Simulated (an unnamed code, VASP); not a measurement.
**Si3C in VASP and in the unnamed code**

```xyz
4
Lattice="2.6185 0.0000 0.0000 -1.3092 2.2677 0.0000 0.0000 0.0000 9.8356" Properties=species:S:1:pos:R:3 pbc="T T T"
Si    0.0000    0.0000    7.3767
Si    0.0000    0.0000    0.0000
Si    0.0000    0.0000    2.4589
C     0.0000    0.0000    4.9178
```

Alike in both runs: task relaxation of cell and atoms; functional PBE; k mesh 6 × 6 × 2; occupations gaussian, width 0.1 eV; no spin polarisation.

```csv
,VASP,unnamed code
version,VASP 6.6.1,unnamed code
potentials or method,"VASP PAW PBE potentials, release 64 (Si, C), cutoff 600 eV","scalar-relativistic, plane waves, PAW"
valence electrons in the cell,16,16
```

|  | VASP | unnamed code | unnamed code less VASP |
| --- | --- | --- | --- |
| gap on the k mesh at the Fermi level, each at its own relaxed structure (eV) | none | none | - |
| relaxed volume (Å³/atom) | 12.78 | 12.79 | +0.008 |
| relaxed cell length with the largest relative difference (Å) | 2.580 | 2.581 | +0.0012 |

A gap of «none» marks a metal or a gap that the smearing closes.

The k mesh is coarse, so the values compare programs but aren't converged. Noted on VASP's run: too few bands were computed for a metal, which may touch its energy and stress.

How long it took:

- unnamed code: 11 s of wall time on 1 thread of an Intel Xeon at 2.7 GHz, started by `dft run input.yaml --threads 1 --pin off --max-ram 2560MiB --backend cpu --events-out ev --progress --plain --runs-dir out`.

Each time is that of a single run on a shared host, so it is rough. The unnamed code's time covers its whole relaxation, of 7 steps. The unnamed code was a development build. These times show the scale of the cost.

Refining the calculation:

The output of the VASP run above holds a warning:

```
Your highest band is occupied at some k-points! Unless you are
performing a calculation for an insulator or semiconductor, without
unoccupied bands, you have included TOO FEW BANDS!! Please increase
the parameter NBANDS in file INCAR to ensure that the highest band
is unoccupied at all k-points. It is always recommended to include
a few unoccupied bands to accelerate the convergence of
molecular-dynamics runs (even for insulators or semiconductors),
since the presence of unoccupied bands improves wavefunction
prediction and helps to suppress 'band-crossings'.
```

With 12 bands the highest one wasn't always empty. A run without an empty band can't tell whether further states should be occupied, and if they should, its results are off.

The run was repeated with this line in the INCAR, and nothing else changed:

```
NBANDS = 18
```

The warning no longer appears.

|  | first run | second run |
| --- | --- | --- |
| relaxed volume per atom (Å³) | 12.78 | 12.77 |
| relaxed length of the first cell vector (Å) | 2.580 | 2.580 |

Here the values hardly move, which could only be known by checking.

Both runs used VASP 6.6.1, the later one in a build with local bug fixes.
